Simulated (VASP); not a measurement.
# Si3Ge (R-3m) in VASP: further runs, part 2 of 2

VASP 6.6.1.

## (3) Single point, PBE

This run uses another cell than the first one, of 16.50 Å³/atom.

Contents of INCAR:

```
SYSTEM = Si3Ge
ALGO = Normal
EDIFF = 1E-7
ENCUT = 520
GGA = PE
ISIF = 2
ISMEAR = 0
LASPH = .True.
LCHARG = .False.
LREAL = .False.
LWAVE = .False.
NBANDS = 21
NELM = 80
PREC = Accurate
SIGMA = 0.1
```

Contents of KPOINTS:

```
k-points
0
Gamma
  6 6 6
  0 0 0
```

Contents of POSCAR:

```
Si3Ge
1.0
    1.3339270773      0.7701431553     10.7080919278
   -1.3339270773      0.7701431553     10.7080919278
    0.0000000000     -1.5402863163     10.7080919274
Si Ge
3 1
Direct
    0.7525262924      0.7525262924      0.7525262924
    0.2474737076      0.2474737076      0.2474737076
    0.5000000000      0.5000000000      0.5000000000
    0.0000000000      0.0000000000      0.0000000000
```

Potentials or basis: VASP PAW PBE potentials, release 64 (Si, Ge_d).

The run is started by

```
> cat potpaw_PBE.64/Si/POTCAR potpaw_PBE.64/Ge_d/POTCAR > POTCAR
> mpirun -np 1 vasp_std > vasp.out
```

OUTCAR:

```text
SYSTEM = Si3Ge
   EDIFF = 1E-7
   ENCUT = 520
   GGA = PE
   ISIF = 2
   ISMEAR = 0
   LASPH = .True.
   LREAL = .False.
   NELM = 80
   PREC = Accurate

 ion  position               nearest neighbor table
   1  0.753  0.753  0.753-   3 3.02   3 3.02   3 3.02
   2  0.247  0.247  0.247-   3 3.02   3 3.02   3 3.02
   3  0.500  0.500  0.500-   2 3.02   2 3.02   1 3.02   1 3.02   2 3.02   1 3.02
   4  0.000  0.000  0.000-

  LATTYP: Found a trigonal (rhomboedric) cell.
 ALAT       =    10.8183046112
 COS(alpha) =     0.9695928469

  Lattice vectors:

 A1 = (   1.3339270773,   0.7701431553,  10.7080919278)
 A2 = (  -1.3339270773,   0.7701431553,  10.7080919278)
 A3 = (   0.0000000000,  -1.5402863163,  10.7080919274)

Analysis of symmetry for initial positions (statically):
=====================================================================
 Subroutine PRICEL returns:
 Original cell was already a primitive cell.

 Routine SETGRP: Setting up the symmetry group for a
 trigonal (rhombohedral) supercell.

 Subroutine GETGRP returns: Found 12 space group operations
 (whereof 12 operations were pure point group operations)
 out of a pool of 12 trial point group operations.

The static configuration has the point symmetry D_3d.

Analysis of symmetry for dynamics (positions and initial velocities):
=====================================================================
 Subroutine PRICEL returns:
 Original cell was already a primitive cell.

 Routine SETGRP: Setting up the symmetry group for a
 trigonal (rhombohedral) supercell.

 Subroutine GETGRP returns: Found 12 space group operations
 (whereof 12 operations were pure point group operations)
 out of a pool of 12 trial point group operations.

The dynamic configuration has the point symmetry D_3d.

 Subroutine INISYM returns: Found 12 space group operations
 (whereof 12 operations are pure point group operations),
 and found     1 'primitive' translations

----------------------------------------------------------------------------------------

                                     Primitive cell

  volume of cell :      66.0035

  direct lattice vectors                    reciprocal lattice vectors
     1.333927077  0.770143155 10.708091928     0.374833084  0.216409982  0.031129106
    -1.333927077  0.770143155 10.708091928    -0.374833084  0.216409982  0.031129106
     0.000000000 -1.540286316 10.708091927     0.000000000 -0.432819964  0.031129106

  length of vectors
    10.818304611 10.818304611 10.818304611     0.433937947  0.433937947  0.433937947

  position of ions in fractional coordinates (direct lattice)
     0.752526292  0.752526292  0.752526292
     0.247473708  0.247473708  0.247473708
     0.500000000  0.500000000  0.500000000
     0.000000000  0.000000000  0.000000000

  ion indices of the primitive-cell ions
   primitive index   ion index
                 1           1
                 2           2
                 3           3
                 4           4

----------------------------------------------------------------------------------------

 KPOINTS: k-points

Automatic generation of k-mesh.
 Grid dimensions read from file:
 generate k-points for:    6    6    6

 Generating k-lattice:

  Cartesian coordinates                     Fractional coordinates (reciprocal lattice)
     0.062472181  0.036068330  0.005188184     0.166666667 -0.000000000  0.000000000
    -0.062472181  0.036068330  0.005188184    -0.000000000  0.166666667  0.000000000
     0.000000000 -0.072136661  0.005188184     0.000000000  0.000000000  0.166666667

  Length of vectors
     0.072322991  0.072322991  0.072322991

  Shift w.r.t. Gamma in fractional coordinates (k-lattice)
     0.000000000  0.000000000  0.000000000

 Subroutine IBZKPT returns following result:
 ===========================================

 Found     32 irreducible k-points:

 Following reciprocal coordinates:
            Coordinates               Weight
  0.000000  0.000000  0.000000      1.000000
  0.166667  0.000000  0.000000      6.000000
  0.333333  0.000000 -0.000000      6.000000
  0.500000  0.000000  0.000000      3.000000
  0.166667  0.166667 -0.000000      6.000000
  0.333333  0.166667  0.000000     12.000000
[... 16 lines left out ...]
  0.500000  0.500000  0.166667      6.000000
 -0.333333  0.500000  0.166667     12.000000
 [... further k-points ...]
   k-points           NKPTS =     32   k-points in BZ     NKDIM =     32   number of bands    NBANDS=     21
   number of dos      NEDOS =    301   number of ions     NIONS =      4
   total plane-waves  NPLWV = 512000
   dimension x,y,z NGX =    80 NGY =   80 NGZ =   80
   dimension x,y,z NGXF=   160 NGYF=  160 NGZF=  160
   ions per type =               3   1
   NGX,Y,Z   is equivalent  to a cutoff of  12.29, 12.29, 12.29 a.u.
   NGXF,Y,Z  is equivalent  to a cutoff of  24.59, 24.59, 24.59 a.u.
 SYSTEM =  Si3Ge
   PREC   = accura    normal or accurate (medium, high low for compatibility)
   ISTART =      0    job   : 0-new  1-cont  2-samecut
   ICHARG =      2    charge: 1-file 2-atom 10-const
   ISPIN  =      1    spin polarized calculation?
   LNONCOLLINEAR =      F non collinear calculations
   LSORBIT =      F    spin-orbit coupling
   LASPH  =      T    aspherical Exc in radial PAW
   ENCUT  =  520.0 eV  38.22 Ry    6.18 a.u.  20.11 20.11 20.11*2*pi/ulx,y,z
   NELM   =     80;   NELMIN=  2; NELMDL= -5     # of ELM steps
   EDIFF  = 0.1E-06   stopping-criterion for ELM
   LREAL  =      F    real-space projection
   EDIFFG = 0.1E-05   stopping-criterion for IOM
   NSW    =      0    number of steps for IOM
   IBRION =     -1    ionic relax: 0-MD 1-quasi-New 2-CG
   NFREE  =      0    steps in history (QN), initial steepest desc. (CG)
   ISIF   =      2    stress and relaxation
   ISYM   =      2    0-nonsym 1-usesym 2-fastsym
   POTIM  = 0.5000    time-step for ionic-motion
   TEBEG  =    0.0;   TEEND  =   0.0 temperature during run
   PSTRESS=    0.0 pullay stress
   NELECT =      26.0000    total number of electrons
   NUPDOWN=      -1.0000    fix difference up-down
   EMIN   =  10.00;   EMAX   =-10.00  energy-range for DOS
   EFERMI =   0.00;   METHOD = LEGACY
   ISMEAR =     0;   SIGMA  =   0.10  broadening in eV -4-tet -1-fermi 0-gaus
   EFERMI_NEDOS =   21; number of points for ismear=-14 and -15
   IALGO  =     38    algorithm
   IMIX   =      4    mixing-type and parameters
     AMIX     =   0.40;   BMIX     =  1.00
     AMIX_MAG =   1.60;   BMIX_MAG =  1.00
  volume/ion in A,a.u.               =      16.50       111.35
  Fermi-wavevector in a.u.,A,eV,Ry     =   1.200080  2.267823 19.595013  1.440193
  Thomas-Fermi vector in A             =   2.335926
   LORBIT       =      0    0 simple, 1 ext, 2 COOP (PROOUT), +10 PAW based schemes
   GGA     = PE    functional components
   LHFCALC =     F    Hartree Fock is set to
   AEXX    =    0.0000 exact exchange contribution
   IVDW    =     0    specifies the selected vdW correction
   LEPSILON=     F    determine dielectric tensor
   LRPA    =     F    only Hartree local field effects (RPA)
 non-spin polarized calculation
 Gauss-broadening in eV      SIGMA  =   0.10
  energy-cutoff  :      520.00
  volume of cell :       66.00
 maximum number of plane-waves:      1807
   NGX = 41   NGY = 41   NGZ = 41

 number of electron      25.9999992 magnetization

 Free energy of the ion-electron system (eV)
  ---------------------------------------------------
  ext. energy  EPLUGINS =         0.00000000
  ---------------------------------------------------
  free energy    TOTEN  =       -18.57620168 eV

  energy without entropy =      -18.56728507  energy(sigma->0) =      -18.57174337

 E-fermi :   8.5904     XC(G=0): -10.9604

 val. band max:        8.4311674296   @ k =   0.3333   0.0000  -0.0000
 cond. band min:       8.5919493472   @ k =  -0.3333  -0.3333   0.1667
 fundamental gap:      0.1607819176
 Fermi energy:         8.5903652415

 k-point     1 :       0.0000    0.0000    0.0000
  band No.  band energies     occupation
      1     -16.4671      2.00000
      2     -16.4186      2.00000
      3     -16.4186      2.00000
      4     -16.2800      2.00000
      5     -16.2800      2.00000
      6      -5.2886      2.00000
[... 550 lines left out ...]
      5     -16.2290      2.00000
      6       0.2898      2.00000
[... 13 lines left out ...]
     20      12.1132      0.00000
     21      13.7178      0.00000

 [... further k-points ...]

------------------------ aborting loop because EDIFF is reached ----------------------------------------

  FORCE on cell =-STRESS in cart. coord.  units (eV):
  Direction    XX          YY          ZZ          XY          YZ          ZX
  --------------------------------------------------------------------------------------
  -------------------------------------------------------------------------------------
  Total       -0.0036380     -0.0036380      0.1527564      0.0000000     -0.0000000      0.0000000
  in kB       -0.0883095     -0.0883095      3.7080300      0.0000000     -0.0000000      0.0000000
  external PRESSURE =       1.1771370 kB  Pullay stress =       0.0000000 kB

 VOLUME and BASIS-vectors are now :
 -----------------------------------------------------------------------------
  energy-cutoff  :      520.00
  volume of cell :       66.00
      direct lattice vectors                 reciprocal lattice vectors
     1.333927077  0.770143155 10.708091928     0.374833084  0.216409982  0.031129106
    -1.333927077  0.770143155 10.708091928    -0.374833084  0.216409982  0.031129106
     0.000000000 -1.540286316 10.708091927     0.000000000 -0.432819964  0.031129106

 POSITION                                       TOTAL-FORCE (eV/Angst)
 -----------------------------------------------------------------------------------
      0.00000     -0.00000     24.17436         0.000000     -0.000000      0.008059
      0.00000     -0.00000      7.94991         0.000000      0.000000     -0.008059
      0.00000     -0.00000     16.06214         0.000000      0.000000     -0.000000
      0.00000      0.00000      0.00000         0.000000      0.000000      0.000000
 -----------------------------------------------------------------------------------
    total drift:                                0.000000     -0.000000     -0.000000

  FREE ENERGIE OF THE ION-ELECTRON SYSTEM (eV)
  ---------------------------------------------------
  free  energy   TOTEN  =       -18.5762016790 eV

  energy  without entropy=      -18.5672850664  energy(sigma->0) =      -18.57174337
```

OSZICAR:

```text
N       E                     dE             d eps       ncg     rms          rms(c)
DAV:   1     0.145634708581E+03    0.14563E+03   -0.12003E+04  1698   0.218E+03
DAV:   2     0.118471579993E+01   -0.14445E+03   -0.13725E+03  1507   0.547E+02
DAV:   3    -0.181197637703E+02   -0.19304E+02   -0.18971E+02  1677   0.989E+01
DAV:   4    -0.186735326582E+02   -0.55377E+00   -0.55249E+00  1693   0.169E+01
DAV:   5    -0.186848433657E+02   -0.11311E-01   -0.11308E-01  1763   0.284E+00    0.433E+00
DAV:   6    -0.186093772511E+02    0.75466E-01   -0.96632E-02  1929   0.258E+00    0.244E+00
DAV:   7    -0.185769747985E+02    0.32402E-01   -0.59809E-02  1674   0.143E+00    0.280E-01
DAV:   8    -0.185762642538E+02    0.71054E-03   -0.75661E-03  1713   0.486E-01    0.157E-01
DAV:   9    -0.185762316952E+02    0.32559E-04   -0.56139E-04  1697   0.185E-01    0.106E-01
DAV:  10    -0.185762102323E+02    0.21463E-04   -0.10572E-04  1816   0.123E-01    0.252E-02
DAV:  11    -0.185762019004E+02    0.83320E-05   -0.18992E-05  1890   0.526E-02    0.640E-03
DAV:  12    -0.185762018661E+02    0.34242E-07   -0.26884E-06  1939   0.172E-02    0.245E-03
DAV:  13    -0.185762016990E+02    0.16713E-06   -0.14627E-07  1137   0.456E-03    0.111E-03
DAV:  14    -0.185762016790E+02    0.19982E-07   -0.35286E-08  1012   0.142E-03
   1 F= -.18576202E+02 E0= -.18571743E+02  d E =-.891661E-02
```

It took 6.2 min on 1 thread of Intel Xeon 6975P-C (Granite Rapids), shared host; peak memory 0.9 GiB.

What came out:

```
Free energy            : -18.5762 eV
Pressure               : 0.1 GPa
Largest force          : 0.008 eV/Å
Band gap on the k mesh : zero (bands 13 and 14 overlap by 7.55 eV)
```

Forces in eV/Å, atoms in the order of the input:
```
Si   0.000  0.000  0.008
Si   0.000  0.000 -0.008
Si   0.000  0.000  0.000
Ge   0.000  0.000  0.000
```

Levels at points of the mesh, in eV from the Fermi level:
| k point | band 11 | band 12 | band 13 | band 14 | band 15 | band 16 |
| --- | --- | --- | --- | --- | --- | --- |
| (0.00, 0.00, 0.00) | -2.08 | -1.99 | 4.91 | 7.53 | 10.35 | 10.35 |
| (0.50, 0.00, 0.00) | -5.32 | -3.67 | -3.50 | -0.17 | 0.01 | 3.06 |
| (0.50, 0.50, 0.00) | -4.93 | -3.93 | -3.93 | 0.51 | 0.61 | 1.20 |
| (0.50, 0.50, 0.50) | -5.08 | 1.47 | 1.99 | 10.35 | 10.35 | 10.38 |

Caveat: the k points lie up to 0.45 Å⁻¹ apart, too coarse for converged energies and pressures of a metal.

## (4) Relaxation of cell and atoms, PBE

Contents of INCAR:

```
PREC = Accurate ; ENCUT = 600
EDIFF = 1E-6 ; ISMEAR = 0
SIGMA = 0.1 ; LREAL = False
LASPH = True ; NELM = 60
ALGO = Normal ; ISIF = 3
LWAVE = False ; LCHARG = False
GGA = PE ; IBRION = 2
NSW = 90 ; EDIFFG = -0.04
```

Contents of KPOINTS:

```
Automatic mesh
0
Gamma
  6 6 6
```

Contents of POSCAR:

```
Si3Ge
1.0
    1.4206109000      0.8201900800      9.2793915200
   -1.4206109000      0.8201900800      9.2793915200
    0.0000000000     -1.6403801700      9.2793915200
Si Ge
3 1
Direct
    0.7500000000      0.7500000000      0.7500000000
    0.2500000000      0.2500000000      0.2500000000
    0.5000000000      0.5000000000      0.5000000000
    0.0000000000      0.0000000000      0.0000000000
```

The run is started by

```
> cat potpaw_PBE.64/Si/POTCAR potpaw_PBE.64/Ge_d/POTCAR > POTCAR
> mpirun -np 1 vasp_std > vasp.out
```

Wall time 25 min (1 thread of Intel Xeon 6975P-C (Granite Rapids), shared host); peak memory 1 GiB.

Results (log left out):

```yaml
Free_energy: -18.4820 eV
Relaxed_volume: 16.16 Å³/atom
Relaxed_cell: a = 10.055 Å, b = 10.055 Å, c = 10.055 Å, α = 15.67°, β = 15.67°, γ = 15.67°
Space_group_after_relaxing_to_0.1_Å: R-3m (No. 166)
Energy_gained_by_relaxing: 56.5 meV/atom
Ionic_steps: 9
Pressure_after_relaxing: 0.0 GPa
Largest_force_after_relaxing: 0.034 eV/Å
```

Forces in eV/Å, atoms in the order of the input:
```
Si   0.000  0.000 -0.034
Si   0.000  0.000  0.034
Si   0.000  0.000  0.000
Ge   0.000  0.000  0.000
```

Stress tensor (GPa, compression positive):
```
-0.07  0.00  0.00
 0.00 -0.07  0.00
 0.00  0.00  0.06
```

Step by step:
```csv
step,energy change (eV),largest force (eV/Å),pressure (GPa),volume (Å³)
1,0.0000,0.5355,0.42,64.87
2,-0.0428,0.5235,-2.14,65.27
3,-0.1447,0.3198,-2.48,66.40
4,-0.1667,0.0809,-2.20,68.45
5,-0.1962,0.1330,-2.73,67.53
6,-0.2150,0.0214,-0.74,65.56
7,-0.2152,0.0309,-0.75,65.70
8,-0.2244,0.0002,-0.39,65.03
9,-0.2259,0.0340,-0.02,64.64
```

Final structure:
```yaml
crystal:
  lattice:
    - [1.37087, 0.79147, 9.92979]
    - [-1.37087, 0.79147, 9.92979]
    - [0.00000, -1.58294, 9.92979]
  atoms:
    - { symbol: Si, position: [0.75775, 0.75775, 0.75775] }
    - { symbol: Si, position: [0.24225, 0.24225, 0.24225] }
    - { symbol: Si, position: [0.50000, 0.50000, 0.50000] }
    - { symbol: Ge, position: [0.00000, 0.00000, 0.00000] }
```

Levels at points of the mesh, in eV from the Fermi level:
```tsv
k point	band 9	band 10	band 11	band 12	band 13	band 14	band 15	band 16
(0.00, 0.00, 0.00)	-8.72	-6.55	-0.61	-0.24	7.91	8.72	8.72	9.26
(0.50, 0.00, 0.00)	-6.08	-5.60	-5.15	-2.88	-2.56	-0.23	0.31	3.74
(0.50, 0.50, 0.00)	-6.19	-5.04	-5.00	-3.25	-3.12	0.80	0.87	2.10
(0.50, 0.50, 0.50)	-9.79	-4.55	-3.88	3.36	4.69	8.71	8.71	9.22
```

Caveat: the k points lie up to 0.44 Å⁻¹ apart in the final cell; the highest band isn't always empty, so the run may have too few bands.

## (5) Single point, PBE

This run uses another cell than the first one, of 15.99 Å³/atom.

Contents of INCAR:

```
SYSTEM = Si3Ge
ALGO     = Normal         ! electronic algorithm
EDIFF    = 1E-7           ! SCF threshold, eV
ENCUT    = 520            ! plane-wave cutoff, eV
GGA      = PE             ! functional
ISIF     = 2              ! what is computed and relaxed
ISMEAR   = 0              ! smearing method
LASPH    = .TRUE.         ! aspherical terms in the spheres
LCHARG   = .TRUE.         ! write CHGCAR
LELF     = .TRUE.         ! ELF
LREAL    = .FALSE.        ! projectors in reciprocal space
LVHAR    = .TRUE.       
LWAVE    = .FALSE.        ! write WAVECAR
NBANDS   = 21             ! bands
NELM     = 100            ! most SCF steps
PREC     = Accurate       ! precision mode
SIGMA    = 0.1            ! smearing width, eV
```

Contents of KPOINTS:

```
k-points
0
G
  18 18 18
  0 0 0
```

Contents of POSCAR:

```
Si3Ge
1.0
    1.4122772200      0.8153786332      9.2554267898
   -1.4122772200      0.8153786332      9.2554267898
    0.0000000000     -1.6307572663      9.2554267898
Si Ge
3 1
Direct
    0.7567461600      0.7567461600      0.7567461600
    0.2432538400      0.2432538400      0.2432538400
    0.5000000000      0.5000000000      0.5000000000
    0.0000000000      0.0000000000      0.0000000000
```

The run is started by

```
> cat potpaw_PBE.64/Si/POTCAR potpaw_PBE.64/Ge_d/POTCAR > POTCAR
> mpirun -np 1 vasp_std > vasp.out
```

Run time: 67 min. Hardware: 1 thread of Intel Xeon 6975P-C (Granite Rapids), shared host; peak memory 1.2 GiB.

Results (log left out):

* Free energy: -18.6794 eV
* Pressure: 0.0 GPa
* Largest force: 0.004 eV/Å
* Band gap on the k mesh: zero (bands 13 and 14 overlap by 9.99 eV)

Forces on the atoms (eV/Å):
```
Si   0.000  0.000  0.004
Si   0.000  0.000 -0.004
Si   0.000  0.000  0.000
Ge   0.000  0.000  0.000
```

Levels at points of the mesh, in eV from the Fermi level:
```csv
k point,band 11,band 12,band 13,band 14,band 15,band 16
"(0.00, 0.00, 0.00)",1.08,1.40,7.29,7.29,7.95,7.95
"(0.50, 0.00, 0.00)",-5.14,-2.44,-2.04,-0.11,0.55,2.71
"(0.50, 0.50, 0.00)",-4.96,-3.00,-2.86,1.18,1.23,2.62
"(0.50, 0.50, 0.50)",-2.86,5.67,6.79,7.28,7.28,7.87
```

## (6) Summary

```tsv
task	cell	k mesh	cutoff (eV)	gap on the mesh (eV)	pressure (GPa)	largest force (eV/Å)
single point	a = 9.423 Å, angles 17.3°, 4 atoms, atomic positions A	6 × 6 × 6	520	none	-1.8	0.54
single point	a = 10.818 Å, angles 14.2°, 4 atoms, atomic positions B	6 × 6 × 6	520	none	0.1	0.01
relaxation of cell and atoms	relaxed from a = 9.423 Å, angles 17.3°, 4 atoms, atomic positions A	6 × 6 × 6	600	-	0.0	0.03
single point	a = 9.398 Å, angles 17.3°, 4 atoms, atomic positions C	18 × 18 × 18	520	none	0.0	-
```

Alike in all rows: level PBE; potentials or basis VASP PAW PBE potentials, release 64 (Si, Ge_d); no spin polarisation; smearing gaussian 0.1 eV.

Caveats: some runs use coarse meshes; the highest band isn't always empty, so the run may have too few bands (at least some runs).

Total energies depend on the potentials used, so only differences within one code and one set of settings carry meaning.

The gap in the log of VASP goes by the Fermi energy; the results here count the filled bands.

A closer look at the VASP input:

The output of one of the VASP runs behind these results (Si3Ge, PBE, 6×6×6 mesh) holds a warning:

```
Your highest band is occupied at some k-points! Unless you are
performing a calculation for an insulator or semiconductor, without
unoccupied bands, you have included TOO FEW BANDS!! Please increase
the parameter NBANDS in file INCAR to ensure that the highest band
is unoccupied at all k-points. It is always recommended to include
a few unoccupied bands to accelerate the convergence of
molecular-dynamics runs (even for insulators or semiconductors),
since the presence of unoccupied bands improves wavefunction
prediction and helps to suppress 'band-crossings'.
```

With 17 bands the highest one wasn't always empty. A run without an empty band can't tell whether further states should be occupied, and if they should, its results are off.

So the calculation was run again with this line in the INCAR, all else as before:

```
NBANDS = 24
```

The warning no longer appears.

|  | first run | second run |
| --- | --- | --- |
| energy per atom, σ → 0 (eV) | -4.6190 | -4.6189 |
| relaxed volume per atom (Å³) | 16.16 | 16.13 |
| relaxed length of the first cell vector (Å) | 10.055 | 10.044 |

Here the values hardly move, which could only be known by checking.

Both runs used VASP 6.6.1, the later one in a build with local bug fixes. The second took 73 min on one core of an Intel Xeon 6975P-C, on a shared host.
